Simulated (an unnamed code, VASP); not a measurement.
# Cross-check of PtSe2 between VASP and the unnamed code, part 2 of 2

One calculation is typed for both programs; each brings its own data sets. How far apart do they land? The cell is taken from a series of runs on this material, whose earlier steps may have relaxed, scaled, displaced or heated it; both programs get it as it stands.

VASP 6.6.1 and the unnamed code.

So far: The structure; VASP: zone-centre phonons, PBE, pair 1.

## Step 3: unnamed code: zone-centre phonons, PBE, pair 1

Level of this step: the unnamed code beside VASP: Kohn-Sham DFT, plane waves, PBE (unnamed code).

The unnamed code runs on its PAW soft_1 files.

The same cell, functional and mesh now go to the unnamed code, which takes its cutoff from its data sets.

Contents of input.yaml:

```yaml
crystal:
  lattice:
    - [3.7481554773, 0.0, 0.0]
    - [-1.8740777386, 3.3109178178, 0.0]
    - [0.0, 0.0, 29.9272]
  atoms:
    - { symbol: Pt, position: [0.0, 0.0, 0.3341441899] }
    - { symbol: Se, position: [0.3314392457, 0.6628784915, 0.377170753] }
    - { symbol: Se, position: [0.6685607543, 0.3371215085, 0.2911176268] }
  periodic: [true, true, false]
kpoints:
  mp_grid: { grid: [9, 9, 1] }
hamiltonian:
  xc: pbe
  pseudopotentials: { kind: paw, paw: { folder: soft_1 } }
scf:
  occupations: { method: fixed }
output:
  eigenvalues: true
phonons:
  method: dfpt
```

On the command line:

```sh
$ dft run input.yaml --threads 4 --pin off --max-ram 16384MiB --backend cpu --events-out ev --progress --plain --runs-dir out
```

Numbers of over 12 decimals in the logs are rounded to 6 here.

The program printed:

```text
Warning: crystal.symmetry: narrowed to the stabiliser of the run's FFT grids — unitary ops 4 → 2. A phonons.method: dfpt run fills in the rows of the dynamical matrix that it does not solve by its symmetry operations, which is exact only for operations that map its FFT grids onto themselves: filled in by any other, the frequencies could depend on the order in which like atoms are typed, or, by more than the grids' own error, on where the crystal sits among the grids' points. Excluded: 2 operations. The run can therefore solve more perturbations, solve them on more k-points, or both, and cost more. [rest of the remark cut]
Engine: dft, aarch64-unknown-linux-gnu
Pseudopotentials: kind: paw
Pseudopotential: Pt, paw, valence charge 18, recommended cutoff 420 eV (normal), soft_1/Pt.paw
Pseudopotential: Se, paw, valence charge 16, recommended cutoff 420 eV (normal), soft_1/Se.paw
Functional definition: PBE
  parameter kappa = 0.804
  parameter beta = 0.066725
  exchange = pbe_x(kappa = kappa, mu = beta*pi^2/3)
  correlation = pbe_c(beta = beta)
Crystal: 3 atoms, lattice volume = 371.392 Å³
Basis set: ecut = 420 eV, 7261 PW (Γ), exchange–correlation on 54×54×432 points (8 copies of the dense FFT grid, shifted against one another)
Bands: 30, of which v1, the nominal top of the filled ones, is band 25 counted from 1 (24 counted from 0)
Symmetry: 4 space group operations
k-points: 25 of 81 (irreducible under 2 space group operations, time reversal used)
Non-local potential: Pt, projectors of the file, l = 0: 3, l = 1: 2, l = 2: 2, l = 3: 1
Non-local potential: Se, projectors of the file, l = 0: 2, l = 1: 2, l = 2: 3, l = 3: 1
PAW form: soft (Blöchl's): semilocal exchange-correlation on the pseudo side does not see the compensation charge
PAW one-centre angular grid: Pt, 590 points (default); XC on 64 Gauss nodes
PAW one-centre angular grid: Se, 590 points (default); XC on 64 Gauss nodes
Initial density: superposition of atomic densities (neutral atoms: chi_scale 0, normalization atom)
Initial wavefunctions: pseudopotential atomic-orbital guess
Functional: x = pbe(κ = 0.804, μ = 0.219515), c = pbe(β = 0.066725)
SCF iter   1: F=—  HF=-23464.878775 eV  |F-HF|=—  |Δ(HF+E_count)|=         —  Δρ=3.33e-2  dr2=4.61e0  ethr=3.10e-3  ⟨swp⟩=6.1  Hψ=3115  notcnv=0  defer=73
preconditioner: auto → Resta (q_TF=auto, 1.953 Å⁻¹)  ε∞=2.0  [insulator: Δε(μ)=1.541 eV  Ē_g=9.189 eV  n_scr=40 (ndim 8)  ℏωp=9.0 eV  f_vac=0.789  ε∞_Penn≈2.0  vacuum switching on, ρ_ref=6.1e-3 e/Å³]
SCF iter   2: F=—  HF=-23464.754703 eV  |F-HF|=—  |Δ(HF+E_count)|=   1.24e-1  Δρ=2.19e-2  dr2=3.62e0  ethr=3.10e-3  ⟨swp⟩=4.2  Hψ=2017  notcnv=0  defer=75
SCF iter   3: F=—  HF=-23464.077131 eV  |F-HF|=—  |Δ(HF+E_count)|=   6.78e-1  Δρ=7.97e-3  dr2=9.52e-2  ethr=3.10e-3  ⟨swp⟩=3.0  Hψ=1510  notcnv=0  defer=75
SCF iter   4: F=—  HF=-23464.060486 eV  |F-HF|=—  |Δ(HF+E_count)|=   1.66e-2  Δρ=7.43e-4  dr2=1.65e-3  ethr=1.90e-4  ⟨swp⟩=3.0  Hψ=1502  notcnv=0  defer=75
SCF iter   5: F=—  HF=-23464.060140 eV  |F-HF|=—  |Δ(HF+E_count)|=   3.46e-4  Δρ=2.43e-4  dr2=1.56e-4  ethr=3.30e-6  ⟨swp⟩=4.2  Hψ=1947  notcnv=0  defer=75
SCF iter   6: F=—  HF=-23464.060211 eV  |F-HF|=—  |Δ(HF+E_count)|=   7.14e-5  Δρ=6.15e-5  dr2=1.76e-5  ethr=3.12e-7  ⟨swp⟩=3.9  Hψ=1553  notcnv=0  defer=75
SCF iter   7: F=—  HF=-23464.060219 eV  |F-HF|=—  |Δ(HF+E_count)|=   7.60e-6  Δρ=1.70e-5  dr2=1.39e-6  ethr=3.53e-8  ⟨swp⟩=2.6  Hψ=1334  notcnv=0  defer=75
SCF iter   8: F=—  HF=-23464.060315 eV  |F-HF|=—  |Δ(HF+E_count)|=   9.65e-5  Δρ=6.26e-6  dr2=1.06e-7  ethr=2.78e-9  ⟨swp⟩=4.0  Hψ=1870  notcnv=0  defer=75
SCF iter   9: F=—  HF=-23464.060315 eV  |F-HF|=—  |Δ(HF+E_count)|=   5.99e-8  Δρ=1.65e-6  dr2=1.43e-8  ethr=2.12e-10  ⟨swp⟩=3.0  Hψ=1475  notcnv=0  defer=75
SCF iter  10: F=—  HF=-23464.060315 eV  |F-HF|=—  |Δ(HF+E_count)|=   3.57e-9  Δρ=1.97e-7  dr2=2.88e-10  ethr=2.87e-11  ⟨swp⟩=3.3  Hψ=1387  notcnv=0  defer=75
SCF iter  11: F=-23464.060315 eV  HF=-23464.060315 eV  |F-HF|=3.64e-12  |Δ(HF+E_count)|=  4.62e-10  Δρ=8.43e-8  dr2=4.26e-11  ethr=1.00e-12  ⟨swp⟩=27.5  Hψ=7491  notcnv=0
SCF 1 converged in 11 iterations: F = -23464.060315 eV  dr2 = 4.26e-11
  greatest PAW one-centre occupation: 1.000 electrons in one spin orbital (limit 2), on the Pt atom at site 0 (counted from 0), in its partial waves of l = 0
DFPT response loops at Γ: preconditioner auto → none (the input reference at scf.mixing.eps_inf says where Resta's filter doesn't serve); β = 0.50; Broyden in place of MSR1
SCF converged after 11 iterations
Free energy (F): -23464.060315 eV
Harris-Foulkes:  -23464.060315 eV  (|F-HF|=3.64e-12)
Internal energy: -23464.060315 eV  (E = F + TS)
E sigma→0 (E₀):  -23464.060315 eV
Fermi energy:    -5.737629 eV
--- Per-component energies (eV) ---
  E_band       = -1846.913849
  E_kinetic    = 814.843231
  E_local      = -119786.042297  (includes V_loc(G=0)·N_el)
  E_nonlocal   = -504.422973
  E_hartree    = 59387.238461
  E_xc         = -401.417404
  E_vxc        = -450.616183  (∫ρ·V_xc dr)
  E_paw        = -13744.505676  (= ΣΔE_a)
  E_vpaw       = -695.153451  (= ΣTr[D̂ρ^β])
  E_aug_tail   = 0.000359  (compensation charges beyond the density's cutoff)
  E_ewald      = 50770.245984
  E_smearing   = -0.000000  (= −TS)
  E_closure    = 0.000000  (closes the sum)
  Σ components = -23464.060315   (vs F -23464.060315, Δ=0.00e0)
--- Band table (eV; the first three rows and the last of 25) ---
  k-point 0: bands = [... 21 lower, -6.8731, -6.2430, -5.8675, -5.7381, -2.8500, -2.8415, -1.2608 (-1.2609°), -0.4757, ... 1 higher]
  k-point 1: bands = [... 21 lower, -7.3297, -6.0566, -5.8505, -5.7524, -3.5903, -3.0059, -0.8240 (-0.8241°), -0.2619, ... 1 higher]
  k-point 2: bands = [... 21 lower, -7.8425, -6.1595, -5.9885, -5.8330, -4.3978, -3.1920, -0.1074 (-0.1077°), 0.0252, ... 1 higher]
  k-point 24: bands = [... 21 lower, -7.8516, -7.3053, -6.9935, -5.9521, -4.1661, -3.5775, 0.1869 (0.1869°), 0.9150, ... 1 higher]
  ° read free of the cell's end (the report's vacuum.weakly_bound_levels)
--- Phonons (Γ-DFPT): 9 representative perturbations + reference, on 25 of 81 k-points (Σ response iterations 40) ---
  ASR residual: 3.883e-4 → 0.000e0 eV/Å²; symmetrization residual: 3.633e-5 eV/Å²
  The last average, over the group as it would stand without the narrowing to the FFT grids, took up to 1.395e-5 eV/Å² of the zone centre's force constants
  ASR residual per site (eV/Å²): 3.88e-4 9.39e-5 1.02e-4
  Γ frequencies (cm⁻¹): 0.00 0.00 0.00 167.26 170.23 194.35 206.18 210.57 220.98
  non-analytic LO–TO correction: not included (Born effective charges unavailable; polar crystals: no LO–TO splitting at Γ)
```

The job ended after 75 s (4 threads of Arm Neoverse V2, shared host; peak memory 1.4 GiB).

The column dr2 measures how far the density is from self-consistency, as an energy; F and HF (Harris–Foulkes) agree once it is small.

## Step 4: Side by side

Known differences besides the potentials themselves: fixed occupations in the unnamed code, narrow Gaussian smearing in VASP; the unnamed code cuts the interaction across the vacuum, VASP repeats the sheet with a dipole correction (LDIPOL); the data sets hold 50 valence electrons in the unnamed code (on its PAW soft_1 files) and 22 in VASP; the cutoff is 420 eV in the unnamed code and 500 eV in VASP. Total energies have different zeros and are not compared.

Compared:

| quantity | unnamed code | VASP | difference |
| --- | --- | --- | --- |
| optical mode 1 (cm⁻¹) | 167.3 | 167.1 | +0.10 % |
| optical mode 2 (cm⁻¹) | 170.2 | 170.1 | +0.06 % |
| optical mode 3 (cm⁻¹) | 194.3 | 194.7 | -0.18 % |
| optical mode 4 (cm⁻¹) | 206.2 | 206.6 | -0.21 % |
| optical mode 5 (cm⁻¹) | 210.6 | 210.9 | -0.15 % |
| optical mode 6 (cm⁻¹) | 221.0 | 222.1 | -0.53 % |

Modes are paired by rising frequency, not by their patterns, so a pair may set unlike modes beside each other; they are those without the splitting of longitudinal modes. Where the cell holds vacuum, a pressure given here is an average over it and none of the material.

## Step 5: unnamed code: zone-centre phonons, PBE, pair 2

Second derivatives magnify differences that forces hide, and they need a tight electronic threshold.

The cell is taken from a series of runs on this material, whose earlier steps may have relaxed, scaled, displaced or heated it; both programs get it as it stands.

input.yaml, the sections that differ from step 3:

```yaml
crystal:
  lattice:
    - [3.8606001416, 0.0, 0.0]
    - [-1.9303000708, 3.2459978606, 0.0]
    - [0.0, 0.0, 29.9272]
  atoms:
    - { symbol: Pt, position: [0.0, 0.0, 0.3341441899] }
    - { symbol: Se, position: [0.3361444561, 0.6722889122, 0.3768406389] }
    - { symbol: Se, position: [0.6638555439, 0.3277110878, 0.2914477409] }
  periodic: [true, true, false]
# kpoints, hamiltonian, scf, output, phonons: as in step 3
```

The program printed:

```text
[...]
Crystal: 3 atoms, lattice volume = 375.033 Å³
Basis set: ecut = 420 eV, 7337 PW (Γ), exchange–correlation on 54×54×432 points (8 copies of the dense FFT grid, shifted against one another)
Bands: 30, of which v1, the nominal top of the filled ones, is band 25 counted from 1 (24 counted from 0)
Symmetry: 4 space group operations
[...]
k-point 24: bands = [... 21 lower, -8.0100, -7.1757, -7.0085, -6.0048, -4.1058, -3.7600, 0.3777 (0.3777°), 0.8898, ... 1 higher]
  ° read free of the cell's end (the report's vacuum.weakly_bound_levels)
[...]
ASR residual: 3.722e-4 → 0.000e0 eV/Å²; symmetrization residual: 2.699e-5 eV/Å²
[...]
ASR residual per site (eV/Å²): 3.72e-4 9.59e-5 1.01e-4
  Γ frequencies (cm⁻¹): 0.00 0.00 0.00 165.24 170.40 193.08 201.95 208.36 220.33
[...]
[key lines of the parts left out:]
SCF converged after 11 iterations
Free energy (F): -23464.046935 eV
Fermi energy:    -5.704237 eV
```

Elapsed: 74 s, on 4 threads of Arm Neoverse V2, shared host; peak memory 1.4 GiB.

## Step 6: VASP: zone-centre phonons, PBE, pair 2

The same cell, functional and mesh now go to VASP, with its own data sets.

Contents of INCAR:

```
SYSTEM = PtSe2
PREC = Accurate
ENCUT = 500
EDIFF = 1E-08
NELM = 120
ISMEAR = 0
SIGMA = 0.01
LREAL = .FALSE.
ALGO = Normal
GGA = PE
NBANDS = 17
LASPH = .TRUE.
LORBIT = 11
LWAVE = .FALSE.
LCHARG = .FALSE.
ISIF = 2
LDIPOL = .TRUE.
IDIPOL = 3
DIPOL = 0.5 0.5 0.334
LVHAR = .TRUE.
IBRION = 8
GGA_COMPAT = .FALSE.
EFERMI = MIDGAP
NELMDL = -8
KPAR = 2
```

Contents of POSCAR:

```
PtSe2
1.0
    3.8606001416      0.0000000000      0.0000000000
   -1.9303000708      3.2459978606      0.0000000000
    0.0000000000      0.0000000000     29.9272000000
Pt Se
1 2
Direct
    0.0000000000      0.0000000000      0.3341441899
    0.3361444561      0.6722889122      0.3768406389
    0.6638555439      0.3277110878      0.2914477409
```

Contents of KPOINTS:

```
Automatic mesh
0
Gamma
9 9 1
0 0 0
```

Potentials, in the order of the species: Pt and Se (PBE family, release 64).

On the command line:

```sh
$ mpirun -np 2 vasp_std
```

The program printed:

```text
[... set-up lines as in an earlier step ...]
 entering main loop
       N       E                     dE             d eps       ncg     rms          rms(c)
DAV:   1     0.170504419069E+03    0.17050E+03   -0.65068E+03   850   0.865E+02
DAV:   2     0.400366694283E+01   -0.16650E+03   -0.15916E+03  1488   0.153E+02
DAV:   3    -0.148268684755E+02   -0.18831E+02   -0.18740E+02  1058   0.674E+01
DAV:   4    -0.151213148375E+02   -0.29445E+00   -0.29399E+00  1161   0.991E+00
[...]
DAV:  29    -0.142717396402E+02   -0.51027E-07   -0.28710E-10   774   0.130E-04    0.901E-05
DAV:  30    -0.142717396521E+02   -0.11895E-07    0.72153E-10   894   0.540E-05    0.276E-05
DAV:  31    -0.142717396576E+02   -0.54886E-08    0.82103E-10   788   0.249E-05
   1 F= -.14271740E+02 E0= -.14271740E+02  d E =0.000000E+00
 Linear response reoptimize wavefunctions to high precision
DAV:   1    -0.142717396605E+02   -0.28733E-08    0.83858E-10   847   0.105E-05
DAV:   2    -0.142717396606E+02   -0.43656E-10    0.83666E-10   927   0.326E-06
 Linear response DOF=           6
 Linear response progress:
[...]
RMM:   9    -0.754524444468E-01    0.40136E-07   -0.24599E-09  1551   0.189E-04    0.476E-05
RMM:  10    -0.754523380979E-01    0.10635E-06    0.39842E-08  1551   0.860E-05    0.240E-05
RMM:  11    -0.754523343438E-01    0.37542E-08   -0.21530E-08  1544   0.704E-05    0.565E-06
 first order change of Fermi-energy   0.23940E+00
 force on displaced ion       2 direction 2 :   0.000  -7.725  -0.129
 Linear response progress:
  Degree of freedom:   6/  6
       N       E                     dE             d eps       ncg     rms          rms(c)
RMM:   1    -0.117815236305E+00   -0.11782E+00    0.23686E-02  2263   0.152E+00
RMM:   2    -0.109116658632E+00    0.86986E-02   -0.44123E-03  1485   0.384E-01    0.231E-01
RMM:   3    -0.107237006323E+00    0.18797E-02   -0.13087E-02  1548   0.410E-01    0.209E-01
RMM:   4    -0.105308791627E+00    0.19282E-02   -0.15034E-03  1483   0.162E-01    0.801E-02
[...]
RMM:  23    -0.105643059494E+00   -0.55349E-07   -0.63123E-09  1500   0.226E-05    0.261E-07
RMM:  24    -0.105643071408E+00   -0.11914E-07   -0.89740E-09  1452   0.220E-05    0.158E-07
RMM:  25    -0.105643077051E+00   -0.56432E-08   -0.12300E-09  1453   0.219E-05    0.788E-08
 first order change of Fermi-energy  -0.54338E+00
 force on displaced ion       2 direction 3 :  -0.000  -0.137  -9.475
 Linear response finished
```

From OUTCAR (step 6):

```text
  Total       -1.6714168     -0.4422098     -0.0183685      0.0000000     -0.0008408      0.0000000
  in kB       -7.1404605     -1.8891648     -0.0784720      0.0000000     -0.0035920      0.0000000
  external PRESSURE =      -3.0360324 kB  Pullay stress =       0.0000000 kB

 POSITION                                       TOTAL-FORCE (eV/Angst)
 -----------------------------------------------------------------------------------
      0.00000      0.00000     10.00000         0.000000     -0.000000      0.000000
      0.00000      2.18225     11.27779         0.000000     -0.000301     -0.001834
      1.93030      1.06375      8.72221         0.000000      0.000301      0.001834
 -----------------------------------------------------------------------------------
    total drift:                                0.000000     -0.000001     -0.000039

[... 1 part as in an earlier step ...]

[... 1 further part left out ...]
```

## Step 7: Differences

What differs besides the data sets and the points named for the pairs above, as far as they apply: the data sets hold 50 valence electrons in the unnamed code (on its PAW soft_1 files) and 22 in VASP. Total energies have different zeros and are not compared.

Compared:

| quantity | unnamed code | VASP | difference |
| --- | --- | --- | --- |
| optical mode 1 (cm⁻¹) | 165.2 | 165.2 | +0.04 % |
| optical mode 2 (cm⁻¹) | 170.4 | 170.3 | +0.05 % |
| optical mode 3 (cm⁻¹) | 193.1 | 193.5 | -0.22 % |
| optical mode 4 (cm⁻¹) | 201.9 | 202.4 | -0.20 % |
| optical mode 5 (cm⁻¹) | 208.4 | 208.7 | -0.17 % |
| optical mode 6 (cm⁻¹) | 220.3 | 221.5 | -0.52 % |

Modes are paired by rising frequency, not by their patterns, so a pair may set unlike modes beside each other; they are those without the splitting of longitudinal modes. Where the cell holds vacuum, a pressure given here is an average over it and none of the material.

## Step 8: Summary of results

```
r.m.s. difference of the optical zone-centre modes, each program's sorted by frequency (zone-centre phonons, PBE, pair 1) : 0.55 cm⁻¹
difference in optical mode 6 (zone-centre phonons, PBE, pair 1)                                                           : -0.5 %
r.m.s. difference of the optical zone-centre modes, each program's sorted by frequency (zone-centre phonons, PBE, pair 2) : 0.55 cm⁻¹
difference in optical mode 6 (zone-centre phonons, PBE, pair 2)                                                           : -0.5 %
```

The r.m.s. difference of the optical zone-centre modes, each program's sorted by frequency is 0.55 cm⁻¹ (zone-centre phonons, PBE, pair 1). The data sets hold unlike numbers of valence electrons (50 in the unnamed code and 22 in VASP), so part of the differences may come from the potentials. Among the rows given in per cent, the largest difference of the zone-centre phonons, PBE, pair 1 pair is in optical mode 6, -0.5 %. Among the rows given in per cent, the largest difference of the zone-centre phonons, PBE, pair 2 pair is in optical mode 6, -0.5 %. How closely two codes agree says nothing of how well the functional describes the real material.

## A check: the dipole correction in a response run

The input of VASP's phonon run in step 6 combines linear response (IBRION = 8) with the dipole correction (LDIPOL). VASP doesn't warn of that, but in this version the combination can spoil the modes that move atoms along the normal.

The rerun leaves the dipole correction out. Changes to INCAR:

```diff
-LDIPOL = .TRUE.
-IDIPOL = 3
-DIPOL = 0.5 0.5 0.334
-LVHAR = .TRUE.
-KPAR = 2
+KPAR = 4
```

KPAR shares the k points among the ranks. The runs side by side:

| run | LDIPOL |
| --- | --- |
| first run | on |
| rerun | off |
| finite displacements | on |

The modes in cm⁻¹, with imaginary ones negative and each column sorted, so that a row need not be the same vibration throughout:

| no. | first run | rerun | finite displacements | unnamed code, unchanged |
| --- | --- | --- | --- | --- |
| 1 | -3.8 | 0.0 | -0.1 | 0.0 |
| 2 | 0.0 | 0.0 | 0.0 | 0.0 |
| 3 | 0.0 | 0.0 | 0.0 | 0.0 |
| 4 | 165.2 | 165.2 | 165.2 | 165.2 |
| 5 | 170.3 | 170.3 | 170.4 | 170.4 |
| 6 | 193.5 | 193.3 | 193.3 | 193.1 |
| 7 | 202.4 | 202.4 | 202.4 | 201.9 |
| 8 | 208.7 | 208.7 | 208.7 | 208.4 |
| 9 | 221.5 | 220.7 | 220.7 | 220.3 |

Finite displacements (IBRION = 6) are an independent check, and do work with the dipole correction. Row by row, the rerun and that check differ by at most 0.1 cm⁻¹. The first run was on 2 MPI ranks of AMD EPYC 9R45 (Zen 5), shared host. The new runs used another build of VASP 6.6.1, on 4 MPI ranks of AMD EPYC (Zen 3) in a virtual machine, shared host.

Other runs of this study shared this setting, and were rerun too (modes are numbered from the lowest):

| run | quantity | first | rerun |
| --- | --- | --- | --- |
| PBE phonon run, first cell vector 3.748 Å | mode 1 (cm⁻¹) | -3.9 | -0.1 |
|  | mode 9 (cm⁻¹) | 222.1 | 221.3 |

Row by row, the first run and the rerun differ by at most 3.8 cm⁻¹. Row by row, the rerun and the unnamed code differ by at most 0.5 cm⁻¹. The other numbers above are still those of the first settings.

[Lines on the potential files, build, host, timing and source positions are cut from VASP's logs without a mark.]

[Logs are printed without paths, hosts, clocks, repeated set-up lines and the standing remarks that a program may print on its own settings, such as how far it seeks lower states.]

[Hosts, paths, dates, database ids (printed as entryN), source tags and the programs' standing remarks are cut or masked in the printed files.]

[VASP runs that did not converge can be left out without a line of their own.]
